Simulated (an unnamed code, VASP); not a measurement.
## MoSeS in two plane-wave programs

One calculation is typed for both programs; each brings its own data sets. How far apart do they land? The cell is taken from a series of runs on this material, whose earlier steps may have relaxed, scaled, displaced or heated it; both programs get it as it stands.

Program: the unnamed code. Level of theory: plane waves, with VASP 6.6.1 beside it; PBEsol. Results are calculated unless marked as measured.

**1. Set-up**

The cell holds 3 atoms: 1 Mo, 1 S and 1 Se. Its edges and angles: a = 3.299 Å, b = 3.299 Å, c = 30.400 Å, α = 90.0°, β = 90.0°, γ = 120.0°. Vacuum lies along c.

**2. VASP: zone-centre phonons, PBEsol, pair 1**

Second derivatives magnify differences that forces hide, and they need a tight electronic threshold.

Lines of VASP's logs that name or quote its potential files are left out.

Input file INCAR:

```
SYSTEM = MoSeS
PREC = Accurate
ENCUT = 500
EDIFF = 1E-08
NELM = 120
ISMEAR = 0
SIGMA = 0.01
LREAL = .FALSE.
ALGO = Normal
GGA = PS
NBANDS = 19
LASPH = .TRUE.
LORBIT = 11
LWAVE = .FALSE.
LCHARG = .FALSE.
ISIF = 2
LDIPOL = .TRUE.
IDIPOL = 3
DIPOL = 0.5 0.5 0.328
LVHAR = .TRUE.
IBRION = 8
GGA_COMPAT = .FALSE.
EFERMI = MIDGAP
NELMDL = -8
KPAR = 2
```

Input file POSCAR:

```
MoSeS
1.0
    3.2992014338      0.0000000000      0.0000000000
   -1.6496007169      2.8571922539      0.0000000000
    0.0000000000      0.0000000000     30.4000000000
Mo S Se
1 1 1
Direct
    0.3333333333      0.6666666667      0.3297223196
    0.6666666666      0.3333333334      0.3788241994
    0.6666666666      0.3333333334      0.2750061125
```

Input file KPOINTS:

```
Automatic mesh
0
Gamma
12 12 1
0 0 0
```

Potentials, in the order of the species: Mo_sv, S and Se (PBE family, release 64).

Started as:

```bash
> mpirun -np 2 vasp_std
```

Numbers of over 12 decimals in the logs are rounded to 6 here.

Output:

```text
[banner, memory and clock lines left out]
running    2 mpi-ranks, on    1 nodes
 distrk:  each k-point on    1 cores,    2 groups
 distr:  one band on    1 cores,    1 groups

 POSCAR found type information on POSCAR MoS Se
 POSCAR found :  3 types and       3 ions
|                                                                             |
|               ----> ADVICE to this user running VASP <----                  |
|                                                                             |
|     You enforced a specific xc type in the INCAR file but a different       |
|     [... a line on the potential file left out ...]
|     I HOPE YOU KNOW WHAT YOU ARE DOING!                                     |
|                                                                             |

 LDA part: xc-table for (Slater+PW92), standard interpolation
 POSCAR, INCAR and KPOINTS ok, starting setup
 FFT: planning ... GRIDC
 FFT: planning ... GRID_SOFT
 FFT: planning ... GRID
 WAVECAR not read
 entering main loop
       N       E                     dE             d eps       ncg     rms          rms(c)
DAV:   1     0.143699340190E+03    0.14370E+03   -0.12349E+04  1026   0.978E+02
DAV:   2    -0.102642195294E+02   -0.15396E+03   -0.15007E+03  1011   0.204E+02
DAV:   3    -0.236487431326E+02   -0.13385E+02   -0.13337E+02  1043   0.556E+01
DAV:   4    -0.237926806744E+02   -0.14394E+00   -0.14356E+00   897   0.654E+00
DAV:   5    -0.237955885252E+02   -0.29079E-02   -0.29075E-02   986   0.928E-01
DAV:   6    -0.237956794074E+02   -0.90882E-04   -0.90881E-04   939   0.149E-01
DAV:   7    -0.237956837262E+02   -0.43188E-05   -0.43186E-05   992   0.298E-02
DAV:   8    -0.237956839550E+02   -0.22872E-06   -0.22865E-06   960   0.637E-03    0.208E+01
DAV:   9    -0.228234635081E+02    0.97222E+00   -0.10765E+01   786   0.198E+01    0.698E+00
DAV:  10    -0.226326605192E+02    0.19080E+00   -0.57395E+00   798   0.134E+01    0.538E+00
DAV:  11    -0.224149285881E+02    0.21773E+00   -0.11920E+00   790   0.642E+00    0.124E+00
DAV:  12    -0.224125778500E+02    0.23507E-02   -0.45785E-02   893   0.135E+00    0.677E-01
DAV:  13    -0.224097937814E+02    0.27841E-02   -0.12807E-02   833   0.765E-01    0.162E-01
DAV:  14    -0.224094827094E+02    0.31107E-03   -0.12845E-03   935   0.210E-01    0.664E-02
[...]
DAV:  24    -0.224099980505E+02   -0.63687E-05   -0.16608E-07   740   0.946E-04    0.513E-04
DAV:  25    -0.224099996781E+02   -0.16276E-05   -0.17519E-08   790   0.358E-04    0.130E-04
DAV:  26    -0.224100018655E+02   -0.21874E-05   -0.56855E-08   672   0.624E-04    0.241E-04
DAV:  27    -0.224100024906E+02   -0.62508E-06   -0.78996E-09   763   0.353E-04    0.109E-04
DAV:  28    -0.224100028032E+02   -0.31261E-06   -0.14422E-09   707   0.134E-04    0.845E-05
DAV:  29    -0.224100028821E+02   -0.78921E-07    0.59497E-10   585   0.755E-05    0.222E-05
DAV:  30    -0.224100029173E+02   -0.35156E-07    0.70013E-10   519   0.534E-05    0.155E-05
DAV:  31    -0.224100029235E+02   -0.61859E-08    0.85620E-10   511   0.254E-05
   1 F= -.22410003E+02 E0= -.22410003E+02  d E =0.000000E+00
 Linear response reoptimize wavefunctions to high precision
DAV:   1    -0.224100029262E+02   -0.26748E-08    0.87629E-10   567   0.151E-05
DAV:   2    -0.224100029262E+02   -0.18190E-11    0.87462E-10   505   0.438E-06
 Linear response DOF=           6
 Linear response progress:
  Degree of freedom:   1/  6
       N       E                     dE             d eps       ncg     rms          rms(c)
RMM:   1    -0.776885720672E+00   -0.77689E+00    0.37558E+00  3037   0.206E+01
RMM:   2    -0.572141649258E+00    0.20474E+00   -0.29109E-01  4235   0.369E+00    0.175E-01
RMM:   3    -0.571503992212E+00    0.63766E-03   -0.81170E-03  5686   0.558E-01    0.952E-02
RMM:   4    -0.570512659239E+00    0.99133E-03   -0.76851E-04  6469   0.173E-01    0.339E-02
RMM:   5    -0.570352824168E+00    0.15984E-03   -0.76708E-05  6685   0.530E-02    0.631E-03
RMM:   6    -0.570424771720E+00   -0.71948E-04   -0.40713E-05  6121   0.188E-02    0.202E-03
[...]
RMM:  11    -0.709971996063E+00   -0.90119E-04   -0.43521E-06  1294   0.572E-03    0.161E-03
RMM:  12    -0.709995189221E+00   -0.23193E-04    0.45784E-07  1417   0.268E-03    0.487E-04
RMM:  13    -0.710010500742E+00   -0.15312E-04   -0.18646E-06  1310   0.243E-03    0.370E-04
RMM:  14    -0.710009308693E+00    0.11920E-05   -0.59759E-07  1532   0.666E-04    0.267E-04
RMM:  15    -0.710004527976E+00    0.47807E-05   -0.48550E-07  1352   0.820E-04    0.107E-04
RMM:  16    -0.709999734642E+00    0.47933E-05   -0.23712E-07  1344   0.314E-04    0.637E-05
RMM:  17    -0.709995022815E+00    0.47118E-05    0.36590E-08  1353   0.234E-04    0.555E-05
RMM:  18    -0.709991971042E+00    0.30518E-05    0.86223E-08  1337   0.121E-04    0.143E-05
RMM:  19    -0.709991098144E+00    0.87290E-06    0.60493E-08  1363   0.758E-05    0.712E-06
RMM:  20    -0.709990748876E+00    0.34927E-06    0.18860E-08  1338   0.586E-05    0.310E-06
RMM:  21    -0.709990724269E+00    0.24607E-07    0.20206E-08  1353   0.426E-05    0.292E-06
RMM:  22    -0.709990831141E+00   -0.10687E-06    0.90162E-09  1373   0.377E-05    0.948E-07
RMM:  23    -0.709990936649E+00   -0.10551E-06    0.13816E-08  1362   0.358E-05    0.795E-07
[...]
RMM:  10    -0.940538899219E-01    0.63723E-06   -0.50213E-08  4842   0.108E-04    0.177E-05
RMM:  11    -0.940540363380E-01   -0.14642E-06   -0.90722E-08  5297   0.491E-05    0.617E-06
RMM:  12    -0.940540806673E-01   -0.44329E-07    0.29103E-08  5343   0.375E-05    0.109E-06
RMM:  13    -0.940540805302E-01    0.13711E-09   -0.22705E-09  5233   0.325E-05    0.787E-07
 first order change of Fermi-energy   0.16181E-03
 force on displaced ion       2 direction 1 :  -9.079  -0.000   0.000
 Linear response progress:
  Degree of freedom:   4/  6
       N       E                     dE             d eps       ncg     rms          rms(c)
RMM:   1    -0.194098832278E+00   -0.19410E+00   -0.24699E-01  1862   0.215E+00
RMM:   2    -0.147395083317E+00    0.46704E-01   -0.18903E-02  1197   0.737E-01    0.370E-01
RMM:   3    -0.143487117609E+00    0.39080E-02   -0.19375E-02  1240   0.460E-01    0.314E-01
RMM:   4    -0.142126466782E+00    0.13607E-02   -0.14002E-03  1116   0.186E-01    0.142E-01
RMM:   5    -0.142249063629E+00   -0.12260E-03   -0.42881E-04  1132   0.107E-01    0.951E-02
RMM:   6    -0.142337660334E+00   -0.88597E-04   -0.89366E-05  1134   0.556E-02    0.245E-02
RMM:   7    -0.142460417076E+00   -0.12276E-03   -0.18489E-05  1304   0.187E-02    0.816E-03
RMM:   8    -0.142573475869E+00   -0.11306E-03   -0.47278E-06  1170   0.852E-03    0.245E-03
RMM:   9    -0.142600612041E+00   -0.27136E-04   -0.80299E-07  1161   0.317E-03    0.188E-03
RMM:  10    -0.142684252649E+00   -0.83641E-04   -0.28218E-06  1214   0.476E-03    0.924E-04
RMM:  11    -0.142698723711E+00   -0.14471E-04   -0.85566E-08  1219   0.168E-03    0.378E-04
RMM:  12    -0.142710152001E+00   -0.11428E-04   -0.64685E-07  1252   0.136E-03    0.258E-04
RMM:  13    -0.142713445903E+00   -0.32939E-05    0.22445E-07  1299   0.108E-03    0.139E-04
RMM:  14    -0.142715062241E+00   -0.16163E-05    0.81568E-07  1265   0.466E-04    0.722E-05
[...]
RMM:  19    -0.142710629282E+00    0.36698E-06    0.38000E-08  1346   0.693E-05    0.267E-06
RMM:  20    -0.142710599130E+00    0.30151E-07    0.68785E-08  1299   0.528E-05    0.126E-06
RMM:  21    -0.142710610502E+00   -0.11372E-07    0.22649E-08  1301   0.496E-05    0.100E-06
RMM:  22    -0.142710638368E+00   -0.27866E-07   -0.15500E-08  1286   0.468E-05    0.735E-07
RMM:  23    -0.142710700723E+00   -0.62354E-07    0.15378E-08  1306   0.469E-05    0.610E-07
RMM:  24    -0.142710716378E+00   -0.15655E-07   -0.19592E-08  1189   0.459E-05    0.404E-07
RMM:  25    -0.142710739090E+00   -0.22712E-07   -0.74373E-10  1296   0.461E-05    0.331E-07
RMM:  26    -0.142710748958E+00   -0.98687E-08    0.20470E-08  1202   0.459E-05    0.152E-07
 first order change of Fermi-energy  -0.28405E+00
 force on displaced ion       2 direction 3 :  -0.000   0.000  -9.587
 Linear response progress:
  Degree of freedom:   5/  6
       N       E                     dE             d eps       ncg     rms          rms(c)
RMM:   1    -0.760776459913E-01   -0.76078E-01   -0.18376E-02  6910   0.127E+00
RMM:   2    -0.695919456743E-01    0.64857E-02   -0.68552E-03  4692   0.375E-01    0.881E-02
RMM:   3    -0.697270731299E-01   -0.13513E-03   -0.48157E-04  4911   0.778E-02    0.525E-02
RMM:   4    -0.698650382590E-01   -0.13797E-03   -0.62485E-05  4890   0.427E-02    0.681E-03
RMM:   5    -0.698419677507E-01    0.23071E-04   -0.64425E-06  5177   0.101E-02    0.211E-03
RMM:   6    -0.698390531398E-01    0.29146E-05   -0.29428E-07  5445   0.274E-03    0.682E-04
RMM:   7    -0.698408218034E-01   -0.17687E-05   -0.15201E-08  5064   0.689E-04    0.134E-04
RMM:   8    -0.698410536543E-01   -0.23185E-06    0.39425E-08  5142   0.226E-04    0.603E-05
RMM:   9    -0.698410969321E-01   -0.43278E-07    0.41167E-09  5141   0.958E-05    0.327E-05
RMM:  10    -0.698411353657E-01   -0.38434E-07   -0.83532E-10  5204   0.589E-05    0.520E-06
RMM:  11    -0.698411479597E-01   -0.12594E-07   -0.34092E-09  5443   0.277E-05    0.264E-06
RMM:  12    -0.698411564425E-01   -0.84827E-08    0.49667E-09  5126   0.224E-05    0.766E-07
 first order change of Fermi-energy   0.15330E-03
 force on displaced ion       3 direction 1 :  -8.294  -0.000  -0.000
 Linear response progress:
  Degree of freedom:   6/  6
       N       E                     dE             d eps       ncg     rms          rms(c)
RMM:   1    -0.157457324273E+00   -0.15746E+00   -0.10314E-01  1866   0.181E+00
RMM:   2    -0.124840740839E+00    0.32617E-01   -0.18752E-02  1223   0.628E-01    0.306E-01
RMM:   3    -0.120704539265E+00    0.41362E-02   -0.17315E-02  1229   0.391E-01    0.219E-01
RMM:   4    -0.119385938923E+00    0.13186E-02   -0.90285E-04  1125   0.135E-01    0.142E-01
RMM:   5    -0.119518835375E+00   -0.13290E-03   -0.58723E-04  1137   0.116E-01    0.545E-02
RMM:   6    -0.119541469094E+00   -0.22634E-04   -0.11000E-04  1120   0.617E-02    0.248E-02
RMM:   7    -0.119696078905E+00   -0.15461E-03   -0.17084E-05  1200   0.214E-02    0.561E-03
RMM:   8    -0.119741868760E+00   -0.45790E-04   -0.20042E-06  1245   0.682E-03    0.371E-03
RMM:   9    -0.119820611449E+00   -0.78743E-04   -0.30423E-06  1151   0.602E-03    0.176E-03
RMM:  10    -0.119862649394E+00   -0.42038E-04   -0.10563E-06  1196   0.306E-03    0.738E-04
RMM:  11    -0.119898088267E+00   -0.35439E-04   -0.12469E-06  1237   0.251E-03    0.407E-04
RMM:  12    -0.119898257385E+00   -0.16912E-06    0.35183E-08  1255   0.904E-04    0.234E-04
RMM:  13    -0.119906420161E+00   -0.81628E-05   -0.20472E-07  1355   0.102E-03    0.130E-04
RMM:  14    -0.119907385463E+00   -0.96530E-06   -0.71203E-08  1304   0.610E-04    0.150E-04
[...]
RMM:  19    -0.119902824075E+00    0.37203E-06    0.16971E-08  1279   0.457E-05    0.536E-06
RMM:  20    -0.119902701945E+00    0.12213E-06    0.18882E-08  1305   0.388E-05    0.270E-06
RMM:  21    -0.119902715506E+00   -0.13560E-07   -0.13367E-09  1213   0.238E-05    0.131E-06
RMM:  22    -0.119902750779E+00   -0.35274E-07   -0.15970E-09  1304   0.252E-05    0.904E-07
RMM:  23    -0.119902788626E+00   -0.37847E-07   -0.53555E-09  1251   0.227E-05    0.703E-07
RMM:  24    -0.119902848307E+00   -0.59681E-07    0.12693E-08  1287   0.227E-05    0.775E-07
RMM:  25    -0.119902872072E+00   -0.23765E-07   -0.18623E-09  1212   0.217E-05    0.290E-07
RMM:  26    -0.119902884133E+00   -0.12061E-07    0.90189E-09  1215   0.217E-05    0.992E-08
 first order change of Fermi-energy  -0.81546E+00
 force on displaced ion       3 direction 3 :  -0.000   0.000  -8.883
 Linear response finished
```

From OUTCAR (step 2):

```text
ion  position               nearest neighbor table
   1  0.333  0.667  0.330-   2 2.42   2 2.42   2 2.42   3 2.53   3 2.53   3 2.53
   2  0.667  0.333  0.379-   1 2.42   1 2.42   1 2.42
   3  0.667  0.333  0.275-   1 2.53   1 2.53   1 2.53

  LATTYP: Found a hexagonal cell.
 ALAT       =     3.2992014338
 C/A-ratio  =     9.2143509907

 Subroutine GETGRP returns: Found  6 space group operations
 (whereof  6 operations were pure point group operations)

The static configuration has the point symmetry C_3v.

 Found     19 irreducible k-points:

   k-points           NKPTS =     19   k-points in BZ     NKDIM =     19   number of bands    NBANDS=     19

   dimension x,y,z NGX =    24 NGY =   24 NGZ =  224
   dimension x,y,z NGXF=    48 NGYF=   48 NGZF=  448

   ENCUT  =  500.0 eV  36.75 Ry    6.06 a.u.   6.02  6.02 55.43*2*pi/ulx,y,z

   NELECT =      26.0000    total number of electrons

 k-points in reciprocal lattice and weights: Automatic mesh
   0.00000000  0.00000000  0.00000000       0.007
   0.08333333  0.00000000  0.00000000       0.042
   0.16666667 -0.00000000  0.00000000       0.042
   0.25000000  0.00000000  0.00000000       0.042
   0.33333333  0.00000000  0.00000000       0.042
   0.41666667  0.00000000  0.00000000       0.042
   0.50000000  0.00000000  0.00000000       0.021
   0.08333333  0.08333333  0.00000000       0.042
   0.16666667  0.08333333  0.00000000       0.083
[...]
0.33333333  0.25000000  0.00000000       0.083
   0.33333333  0.33333333  0.00000000       0.014

 dipolmoment           0.000000      0.000000      0.035461 electrons x Angstroem

 average (electrostatic) potential at core
       1 -84.6996       2 -94.5348       3 -61.2237

  Total       -2.4403916     -2.4403916      0.0658447      0.0000000      0.0000000      0.0000000
  in kB      -13.6442048    -13.6442048      0.3681371      0.0000000      0.0000000      0.0000000
  external PRESSURE =      -8.9734242 kB  Pullay stress =       0.0000000 kB

  energy-cutoff  :      500.00
  volume of cell :      286.56
      direct lattice vectors                 reciprocal lattice vectors
     3.299201434  0.000000000  0.000000000     0.303103651  0.174996975  0.000000000
    -1.649600717  2.857192254  0.000000000     0.000000000  0.349993949  0.000000000
     0.000000000  0.000000000 30.400000000     0.000000000  0.000000000  0.032894737

 POSITION                                       TOTAL-FORCE (eV/Angst)
 -----------------------------------------------------------------------------------
     -0.00000      1.90479     10.02356        -0.000000      0.000000      0.038237
      1.64960      0.95240     11.51626         0.000000     -0.000000      0.005509
      1.64960      0.95240      8.36019        -0.000000      0.000000     -0.043746
 -----------------------------------------------------------------------------------
    total drift:                                0.000001     -0.000000     -0.000009

 Eigenvectors and eigenvalues of the dynamical matrix
 ----------------------------------------------------

   1 f  =   13.730723 THz    86.272678 2PiTHz  458.007626 cm-1    56.785683 meV
             X         Y         Z           dx          dy          dz
     -0.000000  1.904795 10.023559    -0.000000   -0.000000    0.876767
      1.649601  0.952397 11.516256     0.000000   -0.000000   -0.469906
      1.649601  0.952397  8.360186     0.000000   -0.000000   -0.102310

   2 f  =   10.211153 THz    64.158567 2PiTHz  340.607404 cm-1    42.229917 meV
             X         Y         Z           dx          dy          dz
     -0.000000  1.904795 10.023559     0.000004    0.625341   -0.000000
      1.649601  0.952397 11.516256    -0.000005   -0.751755   -0.000000
      1.649601  0.952397  8.360186    -0.000001   -0.209313    0.000000

   3 f  =   10.211153 THz    64.158567 2PiTHz  340.607404 cm-1    42.229917 meV
             X         Y         Z           dx          dy          dz
     -0.000000  1.904795 10.023559     0.625341   -0.000004    0.000000
      1.649601  0.952397 11.516256    -0.751755    0.000005    0.000000
      1.649601  0.952397  8.360186    -0.209313    0.000001   -0.000000

   4 f  =    9.293898 THz    58.395282 2PiTHz  310.011062 cm-1    38.436456 meV
             X         Y         Z           dx          dy          dz
     -0.000000  1.904795 10.023559     0.000000   -0.000000   -0.284977
      1.649601  0.952397 11.516256    -0.000000    0.000000   -0.679022
      1.649601  0.952397  8.360186     0.000000   -0.000000    0.676548

   5 f  =    6.061600 THz    38.086154 2PiTHz  202.193199 cm-1    25.068750 meV
             X         Y         Z           dx          dy          dz
     -0.000000  1.904795 10.023559    -0.000006    0.382092   -0.000000
      1.649601  0.952397 11.516256    -0.000008    0.528848   -0.000000
      1.649601  0.952397  8.360186     0.000012   -0.757842   -0.000000

   6 f  =    6.061600 THz    38.086154 2PiTHz  202.193199 cm-1    25.068750 meV
             X         Y         Z           dx          dy          dz
     -0.000000  1.904795 10.023559    -0.382092   -0.000006    0.000000
      1.649601  0.952397 11.516256    -0.528848   -0.000008    0.000000
      1.649601  0.952397  8.360186     0.757842    0.000012   -0.000000

   7 f/i=    0.006004 THz     0.037726 2PiTHz    0.200280 cm-1     0.024832 meV
             X         Y         Z           dx          dy          dz
     -0.000000  1.904795 10.023559    -0.619980   -0.280319   -0.000000
      1.649601  0.952397 11.516256    -0.358948   -0.162295    0.000000
      1.649601  0.952397  8.360186    -0.563070   -0.254588    0.000000

   8 f/i=    0.006004 THz     0.037726 2PiTHz    0.200280 cm-1     0.024832 meV
             X         Y         Z           dx          dy          dz
     -0.000000  1.904795 10.023559     0.280319   -0.619980   -0.000000
      1.649601  0.952397 11.516256     0.162295   -0.358948   -0.000000
      1.649601  0.952397  8.360186     0.254588   -0.563070   -0.000000

   9 f/i=    5.133651 THz    32.255678 2PiTHz  171.240153 cm-1    21.231064 meV
             X         Y         Z           dx          dy          dz
     -0.000000  1.904795 10.023559    -0.000000    0.000000   -0.387385
      1.649601  0.952397 11.516256    -0.000000    0.000000   -0.564019
      1.649601  0.952397  8.360186    -0.000000    0.000000   -0.729256

 ELASTIC MODULI CONTR FROM IONIC RELAXATION (kBar)
 Direction    XX          YY          ZZ          XY          YZ          ZX
 --------------------------------------------------------------------------------
 XX         -73.4454    -52.7300   -175.8920      0.0000      0.7973     -0.0000
 YY         -52.7300    -73.4454   -175.8920     -0.0000     -0.7973      0.0000
 ZZ        -175.8920   -175.8920   -502.7264      0.0000     -0.0000      0.0000
 XY           0.0000     -0.0000      0.0000    -10.3577     -0.0000      0.2970
 YZ           0.7973     -0.7973     -0.0000     -0.0000   -248.2809      0.0000
 ZX          -0.0000      0.0000      0.0000      0.2970      0.0000   -201.9259
 --------------------------------------------------------------------------------

 vacuum level on the upper side and lower side of the slab         2.744         2.063
```

This run has no spin polarisation, so a moment on Mo, if there is one, isn't seen. The gap is read on the k-mesh alone, so it is an upper bound where the band edges lie off the mesh. Energies printed during the response cycles are not total energies of the cell. The PAW data sets were made with PBE, which is usual practice but a small mismatch for other functionals.

**Rerun: the dipole correction in a response run**

The input of VASP's phonon run in step 2 combines linear response (IBRION = 8) with the dipole correction (LDIPOL). VASP doesn't warn of that, but in this version the combination can spoil the modes that move atoms along the normal. The modes show it: a free slab can be moved in any direction at no cost, so three of them must be zero, yet only two lie within 10 cm⁻¹ of zero.

The rerun leaves the dipole correction out. Changes to INCAR:

```diff
-LDIPOL = .TRUE.
-IDIPOL = 3
-DIPOL = 0.5 0.5 0.328
-LVHAR = .TRUE.
-KPAR = 2
+KPAR = 8
```

KPAR shares the k points among the ranks. The runs side by side:

| run | LDIPOL |
| --- | --- |
| first run | on |
| rerun | off |
| finite displacements | on |

The modes in cm⁻¹, with imaginary ones negative and each column sorted, so that a row need not be the same vibration throughout:

| no. | first run | rerun | finite displacements |
| --- | --- | --- | --- |
| 1 | -171.2 | -0.2 | -0.1 |
| 2 | -0.2 | -0.2 | -0.1 |
| 3 | -0.2 | -0.1 | 0.0 |
| 4 | 202.2 | 202.2 | 202.2 |
| 5 | 202.2 | 202.2 | 202.2 |
| 6 | 310.0 | 289.6 | 289.5 |
| 7 | 340.6 | 340.6 | 340.6 |
| 8 | 340.6 | 340.6 | 340.6 |
| 9 | 458.0 | 428.9 | 428.9 |

Finite displacements (IBRION = 6) are an independent check, and do work with the dipole correction. Row by row, the rerun and that check differ by at most 0.2 cm⁻¹. The first run was on 2 MPI ranks of AMD EPYC 9R45 (Zen 5), shared host. The new runs used another build of VASP 6.6.1, on 8 MPI ranks of AMD EPYC (Zen 3) in a virtual machine, shared host.

Row by row, the first run and the rerun differ most at no. 1 (-171.2 against -0.2 cm⁻¹), no. 6 (310.0 against 289.6 cm⁻¹) and no. 9 (458.0 against 428.9 cm⁻¹). The new values replace the first ones. The other numbers above are still those of the first settings.

(Continued in part 2 of 2.)

[Lines on the potential files, build, host, timing and source positions are cut from VASP's logs without a mark.]

[Logs are printed without paths, hosts, clocks, repeated set-up lines and the standing remarks that a program may print on its own settings, such as how far it seeks lower states.]

[Hosts, paths, dates, database ids (printed as entryN), source tags and the programs' standing remarks are cut or masked in the printed files.]

[VASP runs that did not converge can be left out without a line of their own.]
